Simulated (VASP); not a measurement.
The system is SrHBrO.

The cell holds 8 atoms: 2 Br, 2 Sr, 2 H and 2 O. Cell: a = 5.951 Å, b = 5.951 Å, c = 19.650 Å, α = 90.0°, β = 90.0°, γ = 42.8°. It derives from SrHBrO. 1 sheet cut from a layered arrangement of the crystal. Vacuum lies along c.

```xyz
8
Lattice="5.9506 0.0000 0.0000 4.3689 4.0400 0.0000 0.0000 0.0000 19.6503" Properties=species:S:1:pos:R:3
Br    4.6693    1.8280   12.1516
Br    3.6499    1.4289    7.4987
Sr    1.5953    0.6245   11.3855
Sr    6.7239    2.6324    8.2648
H     8.4713    3.3165   10.6727
H    10.1674    3.9805    8.9776
O     7.5705    2.9638   10.5402
O     0.7486    0.2931    9.1101
```

Method: PBE with D3(BJ); plane waves and PAW (Br, Sr_sv, H, O) (VASP 6.6.1). Run with PAW datasets (Br, Sr_sv, H, O), PAW release PBE 64, 6×6×1 k-mesh, ENCUT 400 eV, ISMEAR 0, SIGMA 0.05 eV. Semilocal band edges put the ionisation potential too low and the gap too small. The cell in the plane was kept as given and was not relaxed here.

Question: What does the calculation give for the electronic bands?

The 48 valence electrons fill 24 bands exactly, which allows a gap. The path shows a direct gap of 4.10 eV (valence top at Γ, conduction bottom at Γ).

The electronic bands at the labelled points (eV, zero at the valence-band top; v1 is the highest filled band, c1 the lowest empty one):

| point | v4 | v3 | v2 | v1 | c1 | c2 | c3 | c4 |
| --- | --- | --- | --- | --- | --- | --- | --- | --- |
| Γ | -0.62 | -0.31 | -0.19 | 0.00 | 4.10 | 4.84 | 5.96 | 6.28 |
| 0.54 of the way | -0.72 | -0.56 | -0.28 | -0.28 | 5.18 | 5.56 | 6.31 | 6.31 |
| X | -0.65 | -0.58 | -0.26 | -0.22 | 5.85 | 5.95 | 6.14 | 6.28 |
| 0.46 of the way | -0.67 | -0.61 | -0.25 | -0.24 | 5.82 | 5.98 | 6.03 | 6.13 |
| A1 | -0.65 | -0.58 | -0.26 | -0.22 | 5.85 | 5.95 | 6.14 | 6.28 |
| 0.46 of the way | -0.53 | -0.51 | -0.31 | -0.24 | 5.57 | 5.58 | 6.07 | 6.49 |
| Y | -0.30 | -0.24 | -0.23 | -0.20 | 5.40 | 5.42 | 5.53 | 6.09 |
| 0.46 of the way | -0.41 | -0.27 | -0.21 | -0.10 | 4.75 | 5.19 | 5.72 | 6.13 |
| Γ | -0.62 | -0.31 | -0.19 | 0.00 | 4.10 | 4.84 | 5.96 | 6.28 |

Of the projections kept (Br, Sr, H, O), the largest for each band there; the rest of the weight can lie on other orbitals:

| point | v4 | v3 | v2 | v1 | c1 | c2 | c3 | c4 |
| --- | --- | --- | --- | --- | --- | --- | --- | --- |
| Γ | Br 0.87 | Br 0.86 | Br 0.90 | Br 0.71 | Sr 0.41 | Sr 0.38 | Br 0.44 | Sr 0.81 |
| X | Br 0.60 | Br 0.52 | Br 0.74 | Br 0.98 | Sr 0.78 | Sr 0.81 | Sr 0.84 | Sr 0.54 |
| A1 | Br 0.60 | Br 0.52 | Br 0.74 | Br 0.98 | Sr 0.78 | Sr 0.81 | Sr 0.84 | Sr 0.54 |
| Y | Br 0.95 | Br 0.61 | Br 0.98 | Br 0.97 | Sr 0.54 | Sr 0.72 | Sr 0.65 | Sr 0.61 |
| Γ | Br 0.87 | Br 0.86 | Br 0.90 | Br 0.71 | Sr 0.41 | Sr 0.38 | Br 0.44 | Sr 0.81 |

Wall times in the study that this comes from, which may hold more runs than are used here (VASP, PBE+D3(BJ), SrHBrO, 8 atoms, k-mesh 6×6×1, cutoff 400 eV), all on 4 MPI ranks of Intel Xeon Platinum 8488C (Sapphire Rapids), shared host:

| run | runs | wall time |
| --- | --- | --- |
| relaxation of atoms | 1 | 75 s |
| SCF, bands and DOS | 1 | 2.2 min |
| partial density | 2 | 3 to 3.6 s each |

Unfinished runs aren't counted, among them the first leg of a relaxation that had to be continued: 9.3 min for SrHBrO.

[Lines on the potential files, build, host, timing and source positions are cut from VASP's logs without a mark.]

[Logs are printed without paths, hosts, clocks, repeated set-up lines and the standing remarks that a program may print on its own settings, such as how far it seeks lower states.]

[Hosts, paths, dates, database ids (printed as entryN), source tags and the programs' standing remarks are cut or masked in the printed files.]

[Runs that stopped without an error message from VASP are left out.]

[In band tables of VASP the shares of atoms and orbitals are scaled to a sum of 1 inside the atoms' spheres.]
